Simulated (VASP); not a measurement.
Runs of VASP 6.6.1 on SmNbS3. The structure is that of space group Pm-3m (No. 221), or close to it. The cells are those of the table. The cell was built from a structure type or drawn by symmetry, and may not be a known phase.

```csv
task,spin,cell,k mesh,gap on the mesh (eV),pressure (GPa),moment (μB)
single point,collinear,"a = 4.688 Å, 5 atoms",4 × 4 × 4,none,(a),0.71
single point,off,"a = 4.688 Å, 5 atoms",4 × 4 × 4,none,5.8,-
single point,collinear,"a = 4.781 Å, 5 atoms",4 × 4 × 4,none,-0.3,0.84
relaxation of cell and atoms,collinear,"relaxed from a = 4.688 Å, 5 atoms",4 × 4 × 4,-,0.0,(b)
single point,collinear,"a = 4.770 Å, 5 atoms",8 × 8 × 8,none,-0.3,0.00
```

Alike in all rows: level PBE; potentials or basis VASP PAW PBE potentials, release 64 (Sm_3, Nb_sv, S), 4f in core; cutoff (eV) 500; smearing gaussian 0.1 eV.

**Question.** Estimate the missing entries.

**Answer.** (a) 6.0; (b) 0.83.

Caveats: spin-orbit coupling is left out, which moves the levels of the heavy elements; the 4f electrons are frozen in the core, so they carry no moment and show no levels; the magnetic or orbital state may not be the lowest (at least some runs); the cell stands under pressure (at least some runs); the highest band isn't always empty, so the run may have too few bands (at least some runs).

A k mesh can miss the band edges, and the runs leave out spin-orbit coupling on Nb, Sm.

A gap of «none» marks levels without a gap at the run's occupations.

Wall time of the runs with 5 atoms in the input: PBE single point (4 runs), 26 s to 2.7 min each; PBE cell relaxation, 2.3 min. They ran on one MPI rank of Intel Xeon Platinum 8488C (Sapphire Rapids). Launch command: `mpirun -np 1 vasp_std > vasp.out`. Each time covers all that its run computed. The hosts were shared with other jobs.

Checking the settings:

There is a warning in the output of one of the VASP runs behind these results (SmNbS3, PBE, 4×4×4 mesh):

```
Your highest band is occupied at some k-points! Unless you are
performing a calculation for an insulator or semiconductor, without
unoccupied bands, you have included TOO FEW BANDS!! Please increase
the parameter NBANDS in file INCAR to ensure that the highest band
is unoccupied at all k-points. It is always recommended to include
a few unoccupied bands to accelerate the convergence of
molecular-dynamics runs (even for insulators or semiconductors),
since the presence of unoccupied bands improves wavefunction
prediction and helps to suppress 'band-crossings'.
```

With 25 bands the highest one wasn't always empty. A run without an empty band can't tell whether further states should be occupied, and if they should, its results are off.

So the calculation was run again with this line in the INCAR, and nothing else changed:

```
NBANDS = 35
```

The warning no longer appears.

|  | first run | second run |
| --- | --- | --- |
| size of the cell's net moment (μB) | 0.83 | 0.83 |

Here the values hardly move, which could only be known by checking.

Both runs used VASP 6.6.1, the later one in a build with local bug fixes. The second took 194 s on one core of an Intel Xeon Platinum 8375C, on a shared host.
